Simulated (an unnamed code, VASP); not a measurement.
# Cross-check of TiTe2 between VASP and the unnamed code

One calculation is typed for both programs; each brings its own data sets. How far apart do they land? The cell is taken from a series of runs on this material, whose earlier steps may have relaxed, scaled, displaced or heated it; both programs get it as it stands.

Method: plane waves, with VASP 6.6.1 beside it; PBE, in the unnamed code.

### Step 1. Starting point

The cell holds 3 atoms: 1 Ti and 2 Te. Cell: a = 3.823 Å, b = 3.767 Å, c = 31.000 Å, α = 90.0°, β = 90.0°, γ = 120.5°. Vacuum lies along c.

Coordinates:

```cif
data_structure
_symmetry_space_group_name_H-M 'P 1'
_symmetry_Int_Tables_number 1
_cell_length_a 3.8228
_cell_length_b 3.7667
_cell_length_c 31.0000
_cell_angle_alpha 90.000
_cell_angle_beta 90.000
_cell_angle_gamma 120.494
_cell_volume 384.65
loop_
_atom_site_label
_atom_site_type_symbol
_atom_site_fract_x
_atom_site_fract_y
_atom_site_fract_z
_atom_site_occupancy
Ti1 Ti 0.33197 0.66395 0.32258 1
Te2 Te 0.66735 0.33469 0.37986 1
Te3 Te 0.66735 0.33469 0.26530 1
```

### Step 2. The unnamed code: zone-centre phonons, PBE, pair 1

The unnamed code runs on its PAW soft_1 files.

Second derivatives magnify differences that forces hide, and they need a tight electronic threshold.

The input, input.yaml:

```yaml
crystal:
  lattice:
    - [3.8228259579, 0.0, 0.0]
    - [-1.9114129789, 3.2457494057, 0.0]
    - [0.0, 0.0, 31.0]
  atoms:
    - { symbol: Ti, position: [0.3319733468, 0.6639466936, 0.3225806452] }
    - { symbol: Te, position: [0.6673466599, 0.3346933198, 0.3798608619] }
    - { symbol: Te, position: [0.6673466599, 0.3346933198, 0.2653004285] }
  periodic: [true, true, false]
kpoints:
  mp_grid: { grid: [12, 12, 1] }
hamiltonian:
  xc: pbe
  pseudopotentials: { kind: paw, paw: { folder: soft_1 } }
scf:
  occupations: { method: gaussian, width: 0.01 }
output:
  eigenvalues: true
phonons:
  method: dfpt
```

Launch:

```bash
dft run input.yaml --threads 4 --pin off --max-ram 16384MiB --backend cpu --events-out ev --progress --plain --runs-dir out
```

Numbers of over 12 decimals in the logs are rounded to 6 here.

Output:

```text
Warning: crystal.symmetry: narrowed to the stabiliser of the run's FFT grids — unitary ops 4 → 2. A phonons.method: dfpt run fills in the rows of the dynamical matrix that it does not solve by its symmetry operations, which is exact only for operations that map its FFT grids onto themselves: filled in by any other, the frequencies could depend on the order in which like atoms are typed, or, by more than the grids' own error, on where the crystal sits among the grids' points. Excluded: 2 operations. The run can therefore solve more perturbations, solve them on more k-points, or both, and cost more. [rest of the remark cut]
Engine: dft, aarch64-unknown-linux-gnu
Pseudopotentials: kind: paw
Pseudopotential: Ti, paw, valence charge 12, recommended cutoff 420 eV (normal), soft_1/Ti.paw
Pseudopotential: Te, paw, valence charge 16, recommended cutoff 420 eV (normal), soft_1/Te.paw
Functional definition: PBE
  parameter kappa = 0.804
  parameter beta = 0.066725
  exchange = pbe_x(kappa = kappa, mu = beta*pi^2/3)
  correlation = pbe_c(beta = beta)
Crystal: 3 atoms, lattice volume = 384.646 Å³
Basis set: ecut = 420 eV, 7527 PW (Γ), exchange–correlation on 54×54×432 points (8 copies of the dense FFT grid, shifted against one another)
Bands: 27, of which v1, the nominal top of the filled ones, is band 22 counted from 1 (21 counted from 0)
Symmetry: 4 space group operations
k-points: 43 of 144 (irreducible under 2 space group operations, time reversal used)
Non-local potential: Ti, projectors of the file, l = 0: 3, l = 1: 2, l = 2: 3, l = 3: 1
Non-local potential: Te, projectors of the file, l = 0: 2, l = 1: 2, l = 2: 2, l = 3: 1
PAW form: soft (Blöchl's): semilocal exchange-correlation on the pseudo side does not see the compensation charge
PAW one-centre angular grid: Ti, 590 points (default); XC on 64 Gauss nodes
PAW one-centre angular grid: Te, 590 points (default); XC on 64 Gauss nodes
Initial density: superposition of atomic densities (neutral atoms: chi_scale 0, normalization atom)
Initial wavefunctions: pseudopotential atomic-orbital guess
Functional: x = pbe(κ = 0.804, μ = 0.219515), c = pbe(β = 0.066725)
iter 1 solved again at ethr=2.65e-3 eV; its pass at ethr=3.10e-3 eV (dr2=1.16e0 eV) is discarded
SCF iter   1: F=—  HF=-16461.769643 eV  |F-HF|=—  |Δ(HF+E_count)|=         —  Δρ=1.48e-2  dr2=1.17e0  ethr=2.65e-3  ⟨swp⟩=1.5  Hψ=10032  notcnv=0
preconditioner: auto → Resta (q_TF=auto, 1.901 Å⁻¹)  ε∞=2.5  [insulator: Δε(μ)=0.176 eV  Ē_g=6.101 eV  σ=0.010 eV  W_gap=1.00  n_scr=18 (ndim 8)  ℏωp=7.6 eV  f_vac=0.745  D(μ)=0.00/eV (n_scr^D=0)  ε∞_Penn≈2.5  vacuum switching on, ρ_ref=2.7e-3 e/Å³]
SCF iter   2: F=—  HF=-16461.544492 eV  |F-HF|=—  |Δ(HF+E_count)|=   2.25e-1  Δρ=7.11e-3  dr2=1.52e-1  ethr=2.65e-3  ⟨swp⟩=3.1  Hψ=2115  notcnv=0
SCF iter   3: F=—  HF=-16461.547331 eV  |F-HF|=—  |Δ(HF+E_count)|=   2.84e-3  Δρ=4.17e-3  dr2=1.36e-1  ethr=3.46e-4  ⟨swp⟩=3.0  Hψ=2183  notcnv=0  defer=3
SCF iter   4: F=—  HF=-16461.565583 eV  |F-HF|=—  |Δ(HF+E_count)|=   1.83e-2  Δρ=5.92e-3  dr2=3.07e-1  ethr=3.09e-4  ⟨swp⟩=4.1  Hψ=2324  notcnv=0  defer=12
SCF iter   5: F=—  HF=-16461.537624 eV  |F-HF|=—  |Δ(HF+E_count)|=   2.80e-2  Δρ=5.82e-4  dr2=1.99e-3  ethr=3.09e-4  ⟨swp⟩=3.0  Hψ=1833  notcnv=0  defer=41
SCF iter   6: F=—  HF=-16461.537646 eV  |F-HF|=—  |Δ(HF+E_count)|=   2.19e-5  Δρ=3.31e-4  dr2=5.15e-4  ethr=4.53e-6  ⟨swp⟩=3.7  Hψ=2663  notcnv=0  defer=43
SCF iter   7: F=—  HF=-16461.537588 eV  |F-HF|=—  |Δ(HF+E_count)|=   5.72e-5  Δρ=7.30e-5  dr2=2.03e-5  ethr=1.17e-6  ⟨swp⟩=2.7  Hψ=1695  notcnv=0  defer=43
SCF iter   8: F=—  HF=-16461.537592 eV  |F-HF|=—  |Δ(HF+E_count)|=   3.38e-6  Δρ=2.65e-5  dr2=3.78e-6  ethr=4.62e-8  ⟨swp⟩=2.9  Hψ=2021  notcnv=0  defer=43
SCF iter   9: F=—  HF=-16461.537652 eV  |F-HF|=—  |Δ(HF+E_count)|=   6.01e-5  Δρ=3.03e-6  dr2=3.13e-8  ethr=8.60e-9  ⟨swp⟩=2.9  Hψ=1893  notcnv=0  defer=43
SCF iter  10: F=—  HF=-16461.537652 eV  |F-HF|=—  |Δ(HF+E_count)|=   1.53e-8  Δρ=1.71e-6  dr2=2.59e-8  ethr=7.12e-11  ⟨swp⟩=4.0  Hψ=2755  notcnv=0  defer=43
SCF iter  11: F=—  HF=-16461.537652 eV  |F-HF|=—  |Δ(HF+E_count)|=   3.02e-9  Δρ=7.92e-7  dr2=4.24e-9  ethr=5.89e-11  ⟨swp⟩=2.4  Hψ=1437  notcnv=0  defer=43
SCF iter  12: F=—  HF=-16461.537652 eV  |F-HF|=—  |Δ(HF+E_count)|=  4.66e-10  Δρ=1.27e-7  dr2=1.43e-10  ethr=9.64e-12  ⟨swp⟩=3.3  Hψ=2531  notcnv=0  defer=43
SCF iter  13: F=—  HF=-16461.537652 eV  |F-HF|=—  |Δ(HF+E_count)|=  5.09e-11  Δρ=7.43e-8  dr2=5.13e-11  ethr=1.00e-12  ⟨swp⟩=2.9  Hψ=1695  notcnv=0  defer=43
SCF iter  14: F=-16461.537652 eV  HF=-16461.537652 eV  |F-HF|=1.46e-11  |Δ(HF+E_count)|=  5.82e-11  Δρ=1.36e-8  dr2=2.09e-12  ethr=1.00e-12  ⟨swp⟩=16.3  Hψ=7939  notcnv=0
SCF 1 converged in 14 iterations: F = -16461.537652 eV  dr2 = 2.09e-12
  greatest PAW one-centre occupation: 0.999 electrons in one spin orbital (limit 2), on the Ti atom at site 0 (counted from 0), in its partial waves of l = 0
DFPT response loops at Γ: preconditioner auto → none (the input reference at scf.mixing.eps_inf says where Resta's filter doesn't serve); β = 0.50; Broyden in place of MSR1
SCF converged after 14 iterations
Free energy (F): -16461.537652 eV
Harris-Foulkes:  -16461.537652 eV  (|F-HF|=1.46e-11)
Internal energy: -16461.537652 eV  (E = F + TS)
E sigma→0 (E₀):  -16461.537652 eV
Fermi energy:    -5.252785 eV
--- Per-component energies (eV) ---
  E_band       = -1332.375065
  E_kinetic    = 622.982974
  E_local      = -87663.026083  (includes V_loc(G=0)·N_el)
  E_nonlocal   = 193.437138
  E_hartree    = 43414.703813
  E_xc         = -359.845192
  E_vxc        = -347.640250  (∫ρ·V_xc dr)
  E_paw        = -10385.753717  (= ΣΔE_a)
  E_vpaw       = -967.536752  (= ΣTr[D̂ρ^β])
  E_aug_tail   = 0.000107  (compensation charges beyond the density's cutoff)
  E_ewald      = 37715.963307
  E_smearing   = -0.000000  (= −TS)
  E_closure    = 0.000000  (closes the sum)
  Σ components = -16461.537652   (vs F -16461.537652, Δ=0.00e0)
--- Band table (eV; the first three rows and the last of 43) ---
  k-point 0: bands = [... 18 lower, -6.1908, -6.0833, -5.4532, -5.3520, -4.4317, -2.6553, -2.5996, -2.5555, ... 1 higher]
  k-point 1: bands = [... 18 lower, -6.2417, -6.1694, -5.5672, -5.4334, -4.4641, -2.8787, -2.7475, -2.6964, ... 1 higher]
  k-point 2: bands = [... 18 lower, -6.4797, -6.0989, -5.8447, -5.6959, -4.5984, -3.1877, -3.1849, -3.0200, ... 1 higher]
  k-point 42: bands = [... 18 lower, -7.8969, -7.4066, -7.2129, -5.9199, -4.7432, -3.6912, -3.4520, -3.0011, ... 1 higher]
--- Phonons (Γ-DFPT): 9 representative perturbations + reference, on 43 of 144 k-points (Σ response iterations 41) ---
  ASR residual: 4.571e-5 → 0.000e0 eV/Å²; symmetrization residual: 4.608e-5 eV/Å²
  The last average, over the group as it would stand without the narrowing to the FFT grids, took up to 1.062e-5 eV/Å² of the zone centre's force constants
  ASR residual per site (eV/Å²): 4.57e-5 4.27e-5 2.15e-5
  Γ frequencies (cm⁻¹): 0.00 0.00 0.00 52.92 56.31 146.53 186.52 194.68 248.93
  non-analytic LO–TO correction: not included (Born effective charges unavailable; polar crystals: no LO–TO splitting at Γ)
```

Elapsed: 2.5 min, on 4 threads of Arm Neoverse V1, shared host; peak memory 1.8 GiB.

Reading the cycles: dr2 is the Hartree energy of the density residual (eV), the measure of convergence; HF is the Harris–Foulkes estimate of the energy, which meets the free energy F at convergence.

[end of part 1 of 3]

[Lines on the potential files, build, host, timing and source positions are cut from VASP's logs without a mark.]

[Logs are printed without paths, hosts, clocks, repeated set-up lines and the standing remarks that a program may print on its own settings, such as how far it seeks lower states.]

[Hosts, paths, dates, database ids (printed as entryN), source tags and the programs' standing remarks are cut or masked in the printed files.]

[VASP runs that did not converge can be left out without a line of their own.]
